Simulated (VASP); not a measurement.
# LaCrGe3: input slips in a magnetic run and what they do, part 2 of 2

Some runs on the magnet LaCrGe3 get a fault in the input on purpose. Which of them show, and how? The starting structure is a measured crystal structure from the Crystallography Open Database. The reference starts from ferromagnetic moments.

VASP 6.6.1.

Results so far: reference 1.58 μB on Cr; a smearing far too wide 0.00 μB on Cr.

## 4. Run with a total moment fixed by a leftover tag

Level of this step: PBEsol, spin-polarised from a ferromagnetic start; plane waves and PAW (La, Ge_d, Cr_pv) (VASP).

A slip made on purpose: a total moment fixed by a leftover tag. Against step 2 the input has NUPDOWN = 0 (also changed: NELM).

INCAR

```
SYSTEM = LaCrGe3
PREC = Accurate
ENCUT = 400
EDIFF = 1E-06
NELM = 60
ISMEAR = 1
SIGMA = 0.15
LREAL = .FALSE.
ALGO = Normal
GGA = PS
NBANDS = 85
ISPIN = 2
MAGMOM = 0 0 0 0 0 0 0 0 3 3
LMAXMIX = 6
AMIX = 0.2
BMIX = 1E-04
AMIX_MAG = 0.8
BMIX_MAG = 1E-04
LORBIT = 11
LWAVE = .FALSE.
LCHARG = .FALSE.
KPAR = 8
NUPDOWN = 0
```

POSCAR

```
LaCrGe3
1.0
    6.2004000000      0.0000000000      0.0000000000
   -3.1002000000      5.3697039136      0.0000000000
    0.0000000000      0.0000000000      5.7660000000
La Ge Cr
2 6 2
Direct
    0.6666666667      0.3333333333      0.2500000000
    0.3333333333      0.6666666667      0.7500000000
    0.3866999999      0.1933499999      0.7500000000
    0.1933499999      0.8066500001      0.2500000000
    0.8066500001      0.6133000001      0.7500000000
    0.6133000001      0.8066500001      0.2500000000
    0.8066500001      0.1933499999      0.7500000000
    0.1933499999      0.3866999999      0.2500000000
    0.0000000000      0.0000000000      0.5000000000
    0.0000000000      0.0000000000      0.0000000000
```

KPOINTS

```
Automatic mesh
0
Gamma
6 6 6
0 0 0
```

PAW data sets: La, Ge_d and Cr_pv (PBE family, release 64).

Command:

```sh
mpirun -np 8 vasp_std
```

Output:

```text
[... set-up lines as in an earlier step ...]
 entering main loop
       N       E                     dE             d eps       ncg     rms          rms(c)
DAV:   1     0.159991833734E+04    0.15999E+04   -0.43923E+04 11014   0.319E+03
DAV:   2     0.384157765914E+03   -0.12158E+04   -0.11212E+04  9544   0.869E+02
DAV:   3    -0.354128939504E+01   -0.38770E+03   -0.36107E+03  9672   0.279E+02
DAV:   4    -0.660952116811E+02   -0.62554E+02   -0.58534E+02 13125   0.107E+02
[...]
DAV:  19    -0.653960949125E+02   -0.57199E-05   -0.32444E-05 14056   0.212E-02    0.694E-03
DAV:  20    -0.653960965970E+02   -0.16846E-05   -0.99618E-06 13104   0.915E-03    0.506E-03
DAV:  21    -0.653960966541E+02   -0.57073E-07   -0.14336E-06  8416   0.670E-03
   1 F= -.65396097E+02 E0= -.65396539E+02  d E =0.132822E-02  mag=    -0.0000
```

It took 3 min on 8 MPI ranks of AMD EPYC 7R43, shared host; peak memory 4.7 GiB; 24 min of CPU time.

OUTCAR, selected parts (step 4):

```text
  Total       -5.8466605     -5.8466605     -9.5797755      0.0000000      0.0000000      0.0000000
  in kB      -48.7948259    -48.7948259    -79.9505084      0.0000000      0.0000000      0.0000000
  external PRESSURE =     -59.1800534 kB  Pullay stress =       0.0000000 kB

 POSITION                                       TOTAL-FORCE (eV/Angst)
 -----------------------------------------------------------------------------------
      3.10020      1.78990      1.44150        -0.000000     -0.000000      0.000000
     -0.00000      3.57980      4.32450        -0.000000      0.000000      0.000000
      1.79827      1.03823      4.32450        -0.353217     -0.203930     -0.000000
     -1.30193      4.33147      1.44150        -0.353217      0.203930      0.000000
      3.10020      3.29324      4.32450        -0.000000      0.407860      0.000000
      1.30193      4.33147      1.44150         0.353217      0.203930      0.000000
      4.40213      1.03823      4.32450         0.353217     -0.203930      0.000000
     -0.00000      2.07646      1.44150        -0.000000     -0.407860     -0.000000
      0.00000      0.00000      2.88300        -0.000000      0.000000      0.000000
      0.00000      0.00000      0.00000        -0.000000      0.000000      0.000000
 -----------------------------------------------------------------------------------
    total drift:                               -0.000000      0.000000      0.000000

  FREE ENERGIE OF THE ION-ELECTRON SYSTEM (eV)
  ---------------------------------------------------
  free  energy   TOTEN  =       -65.3960966541 eV

  energy  without entropy=      -65.3974248716  energy(sigma->0) =      -65.39653939

 magnetization (x)
# of ion       s       p       d       f       tot
--------------------------------------------------
    1        0.000   0.000   0.000   0.000   0.000
    2        0.000   0.000   0.000   0.000   0.000
    3        0.000   0.000   0.000   0.000   0.000
    4        0.000   0.000   0.000   0.000   0.000
    5        0.000   0.000   0.000   0.000   0.000
    6        0.000   0.000   0.000   0.000   0.000
    7        0.000   0.000   0.000   0.000   0.000
    8        0.000   0.000   0.000   0.000   0.000
    9       -0.000  -0.000  -0.000   0.000  -0.000
   10       -0.000  -0.000  -0.000   0.000  -0.000
--------------------------------------------------
tot          0.000   0.000  -0.000   0.000  -0.000

[... 2 parts as in an earlier step ...]

[... 1 further part left out ...]
[key lines of the parts left out:]
E-fermi :   8.3896
```

A total moment fixed by a leftover tag: the moments inside the Cr spheres have a mean size of 0.00 μB, and the cell carries 0.00 μB.

## 5. Run with a list of starting moments that is one short

A slip made on purpose: a list of starting moments that is one short. Against step 2 the input has MAGMOM = 1 1 1 1 1 1 1 1 1 (also changed: NELM).

INCAR, as its differences from that of step 4:

```diff
@@ -12,3 +12,3 @@
 ISPIN = 2
-MAGMOM = 0 0 0 0 0 0 0 0 3 3
+MAGMOM = 1 1 1 1 1 1 1 1 1
 LMAXMIX = 6
@@ -22,2 +22 @@
 KPAR = 8
-NUPDOWN = 0
```

POSCAR is that of step 4.

KPOINTS is that of step 4.

Command:

```sh
mpirun -np 8 vasp_std
```

Output:

```text
running    8 mpi-ranks, on    1 nodes
[...]
-----------------------------------------------------------------------------
|                                                                             |
|     EEEEEEE  RRRRRR   RRRRRR   OOOOOOO  RRRRRR      ###     ###     ###     |
|     E        R     R  R     R  O     O  R     R     ###     ###     ###     |
|     E        R     R  R     R  O     O  R     R     ###     ###     ###     |
|     EEEEE    RRRRRR   RRRRRR   O     O  RRRRRR       #       #       #      |
|     E        R   R    R   R    O     O  R   R                               |
|     E        R    R   R    R   O     O  R    R      ###     ###     ###     |
|     EEEEEEE  R     R  R     R  OOOOOOO  R     R     ###     ###     ###     |
|                                                                             |
|     ERROR: You have set 9 value(s) for MAGMOM; however for                  |
|     spin-polarized calculations (ISPIN=2), MAGMOM has to be a list of       |
|     NIONS values. NIONS=10 in your calculation.                             |
|                                                                             |
|       ---->  I REFUSE TO CONTINUE WITH THIS SICK JOB ... BYE!!! <----       |
|                                                                             |
 -----------------------------------------------------------------------------

1
1
1
1
1
1
1
1
```

Elapsed: 5.8 s, on 8 MPI ranks.

VASP stopped with this message: “ERROR: You have set 9 value(s) for MAGMOM; however for spin-polarized calculations (ISPIN=2), MAGMOM has to be a list of NIONS values. NIONS=10 in your calculation”.

## 6. Run with spin polarisation switched off

A slip made on purpose: spin polarisation switched off. Against step 2 the input has no ISPIN and no MAGMOM (also changed: NELM, NBANDS, LMAXMIX, AMIX, BMIX, AMIX_MAG and BMIX_MAG).

INCAR

```
SYSTEM = LaCrGe3
PREC = Accurate
ENCUT = 400
EDIFF = 1E-06
NELM = 60
ISMEAR = 1
SIGMA = 0.15
LREAL = .FALSE.
ALGO = Normal
GGA = PS
NBANDS = 80
LORBIT = 11
LWAVE = .FALSE.
LCHARG = .FALSE.
KPAR = 8
```

POSCAR is that of step 5.

KPOINTS is that of step 5.

Command:

```sh
mpirun -np 8 vasp_std
```

Output:

```text
[... set-up lines as in an earlier step ...]
 entering main loop
       N       E                     dE             d eps       ncg     rms          rms(c)
DAV:   1     0.167886429228E+04    0.16789E+04   -0.44966E+04  5112   0.338E+03
DAV:   2     0.413110510628E+03   -0.12658E+04   -0.11880E+04  4496   0.980E+02
DAV:   3     0.322635436220E+01   -0.40988E+03   -0.38839E+03  4664   0.301E+02
DAV:   4    -0.675174407395E+02   -0.70744E+02   -0.67315E+02  6320   0.117E+02
[...]
DAV:  17    -0.653960978913E+02    0.27214E-05   -0.15630E-05  5752   0.182E-02    0.357E-02
DAV:  18    -0.653960963824E+02    0.15089E-05   -0.43881E-06  4520   0.118E-02    0.632E-03
DAV:  19    -0.653960964824E+02   -0.99979E-07   -0.83102E-07  3576   0.823E-03
   1 F= -.65396096E+02 E0= -.65396536E+02  d E =0.131759E-02
```

The job ended after 81 s (8 MPI ranks; peak memory 3.4 GiB).

Parts of OUTCAR (step 6):

```text
  Total       -5.8609731     -5.8609731     -9.5979148     -0.0000000      0.0000000      0.0000000
  in kB      -48.9142756    -48.9142756    -80.1018943     -0.0000000      0.0000000      0.0000000
  external PRESSURE =     -59.3101485 kB  Pullay stress =       0.0000000 kB

 POSITION                                       TOTAL-FORCE (eV/Angst)
 -----------------------------------------------------------------------------------
      3.10020      1.78990      1.44150        -0.000000      0.000000      0.000000
     -0.00000      3.57980      4.32450         0.000000      0.000000      0.000000
      1.79827      1.03823      4.32450        -0.353821     -0.204279     -0.000000
     -1.30193      4.33147      1.44150        -0.353821      0.204279      0.000000
      3.10020      3.29324      4.32450         0.000000      0.408557      0.000000
      1.30193      4.33147      1.44150         0.353821      0.204279      0.000000
      4.40213      1.03823      4.32450         0.353821     -0.204279     -0.000000
     -0.00000      2.07646      1.44150         0.000000     -0.408557     -0.000000
      0.00000      0.00000      2.88300         0.000000      0.000000      0.000000
      0.00000      0.00000      0.00000         0.000000      0.000000      0.000000
 -----------------------------------------------------------------------------------
    total drift:                               -0.000000      0.000000      0.000000

  FREE ENERGIE OF THE ION-ELECTRON SYSTEM (eV)
  ---------------------------------------------------
  free  energy   TOTEN  =       -65.3960964824 eV

  energy  without entropy=      -65.3974140694  energy(sigma->0) =      -65.39653568

[... 1 part as in an earlier step ...]

[... 2 further parts left out ...]
[key lines of the parts left out:]
E-fermi :   8.3895
```

Without spin polarisation there are no moments by construction; the energy lies +33.8 meV an atom from the reference.

## 7. Run with too few electronic steps

A slip made on purpose: too few electronic steps. Against step 2 the input has NELM = 5.

INCAR

```
SYSTEM = LaCrGe3
PREC = Accurate
ENCUT = 400
EDIFF = 1E-06
NELM = 5
ISMEAR = 1
SIGMA = 0.15
LREAL = .FALSE.
ALGO = Normal
GGA = PS
NBANDS = 85
ISPIN = 2
MAGMOM = 0 0 0 0 0 0 0 0 3 3
LMAXMIX = 6
AMIX = 0.2
BMIX = 1E-04
AMIX_MAG = 0.8
BMIX_MAG = 1E-04
LORBIT = 11
LWAVE = .FALSE.
LCHARG = .FALSE.
KPAR = 8
```

POSCAR is that of step 6.

KPOINTS is that of step 6.

Command:

```sh
mpirun -np 8 vasp_std
```

Output:

```text
[... set-up lines as in an earlier step ...]
 entering main loop
       N       E                     dE             d eps       ncg     rms          rms(c)
[... 4 cycles as in an earlier step ...]
DAV:   5    -0.710274769369E+02   -0.46885E+01   -0.45994E+01 15600   0.320E+01
 -----------------------------------------------------------------------------
|                                                                             |
|           W    W    AA    RRRRR   N    N  II  N    N   GGGG   !!!           |
|           W    W   A  A   R    R  NN   N  II  NN   N  G    G  !!!           |
|           W    W  A    A  R    R  N N  N  II  N N  N  G       !!!           |
|           W WW W  AAAAAA  RRRRR   N  N N  II  N  N N  G  GGG   !            |
|           WW  WW  A    A  R   R   N   NN  II  N   NN  G    G                |
|           W    W  A    A  R    R  N    N  II  N    N   GGGG   !!!           |
|                                                                             |
|     The electronic self-consistency was not achieved in the given           |
|     number of steps (NELM). The forces and other quantities evaluated       |
|     might not be reliable so examine the results carefully. If you find     |
|     spurious results, we suggest increasing NELM, if you were close to      |
|     convergence or switching to a different ALGO or adjusting the           |
|     density mixing parameters otherwise.                                    |
|                                                                             |
 -----------------------------------------------------------------------------

   1 F= -.71027477E+02 E0= -.71028823E+02  d E =0.403808E-02  mag=     2.5395
```

It took 47 s on 8 MPI ranks; peak memory 4.5 GiB.

OUTCAR, selected parts (step 7):

```text
  Total     -160.4970739   -160.4970739   -108.0101954      0.0000000      0.0000000      0.0000000
  in kB    -1339.4700782  -1339.4700782   -901.4271805      0.0000000      0.0000000      0.0000000
  external PRESSURE =   -1193.4557790 kB  Pullay stress =       0.0000000 kB

 POSITION                                       TOTAL-FORCE (eV/Angst)
 -----------------------------------------------------------------------------------
      3.10020      1.78990      1.44150        -0.000000     -0.000000     -0.000000
     -0.00000      3.57980      4.32450        -0.000000     -0.000000     -0.000000
      1.79827      1.03823      4.32450         1.836265      1.060168     -0.000000
     -1.30193      4.33147      1.44150         1.836265     -1.060168      0.000000
      3.10020      3.29324      4.32450         0.000000     -2.120336      0.000000
      1.30193      4.33147      1.44150        -1.836265     -1.060168      0.000000
      4.40213      1.03823      4.32450        -1.836265      1.060168     -0.000000
     -0.00000      2.07646      1.44150        -0.000000      2.120336     -0.000000
      0.00000      0.00000      2.88300        -0.000000     -0.000000      0.000000
      0.00000      0.00000      0.00000        -0.000000     -0.000000      0.000000
 -----------------------------------------------------------------------------------
    total drift:                               -0.000000      0.000000      0.000000

  FREE ENERGIE OF THE ION-ELECTRON SYSTEM (eV)
  ---------------------------------------------------
  free  energy   TOTEN  =       -71.0274769369 eV

  energy  without entropy=      -71.0315150180  energy(sigma->0) =      -71.02882296

 magnetization (x)
# of ion       s       p       d       f       tot
--------------------------------------------------
    1       -0.002  -0.004  -0.036  -0.030  -0.072
    2       -0.002  -0.004  -0.036  -0.030  -0.072
    3       -0.011  -0.031   0.007   0.000  -0.036
    4       -0.011  -0.031   0.007   0.000  -0.036
    5       -0.011  -0.031   0.007   0.000  -0.036
    6       -0.011  -0.031   0.007   0.000  -0.036
    7       -0.011  -0.031   0.007   0.000  -0.036
    8       -0.011  -0.031   0.007   0.000  -0.036
    9        0.018   0.016   0.973   0.000   1.007
   10        0.018   0.016   0.973   0.000   1.007
--------------------------------------------------
tot         -0.034  -0.165   1.914  -0.060   1.655

[... 2 parts as in an earlier step ...]

[... 1 further part left out ...]
[key lines of the parts left out:]
E-fermi :   9.4060
```

The electronic loop didn't reach EDIFF within its 5 cycles (NELM).

## 8. Comparison

```tsv
run	ended	mean size of the moment on Cr (μB)	cell (μB)	gap on the mesh (eV)	core minutes
reference	converged	1.58	2.66	none	22.5
a smearing far too wide	converged	0.0	0.0	none	45.5
a total moment fixed by a leftover tag	converged	0.0	0.0	-	24.3
a list of starting moments that is one short	stopped by VASP	-	-	-	0.773
spin polarisation switched off	converged	0.0	-	none	10.8
too few electronic steps	not converged	-	-	-	6.27
```

Core minutes are wall time times ranks of the run shown, on a shared host.

## 9. Outcome

```yaml
mean_size_of_the_moment_on_cr_reference: 1.58 μB
mean_size_of_the_moment_on_cr_a_smearing_far_too_wide: 0.00 μB
mean_size_of_the_moment_on_cr_a_total_moment_fixed_by_a_leftover_tag: 0.00 μB
mean_size_of_the_moment_on_cr_spin_polarisation_switched_off: 0.00 μB
run_with_a_list_of_starting_moments_that_is_one_short: stopped by VASP
run_with_too_few_electronic_steps: not converged
```

**Reading.** VASP stopped by itself in the run with a list of starting moments that is one short. The run with too few electronic steps didn't converge. Finished, but with signs in the output that stand out against the reference: a smearing far too wide, with the Cr moment changed from 1.58 to 0.00 μB (signs: a warning that the highest band is occupied, a largest site moment of 0.00 μB against 1.58 μB, a stress that differs by up to 7.1 GPa and a large entropy term in the energy); a total moment fixed by a leftover tag, with the Cr moment changed from 1.58 to 0.00 μB and the energy by +34 meV an atom (signs: a largest site moment of 0.00 μB against 1.58 μB and a stress of up to 8.0 GPa); spin polarisation switched off, with the Cr moment changed from 1.58 to 0.00 μB and the energy by +34 meV an atom (signs: no moments, where the reference has up to 1.58 μB and a stress of up to 8.0 GPa). Further runs on this material are not shown.

[Lines on the potential files, build, host, timing and source positions are cut from VASP's logs without a mark.]

[Logs are printed without paths, hosts, clocks, repeated set-up lines and the standing remarks that a program may print on its own settings, such as how far it seeks lower states.]

[Hosts, paths, dates, database ids (printed as entryN), source tags and the programs' standing remarks are cut or masked in the printed files.]
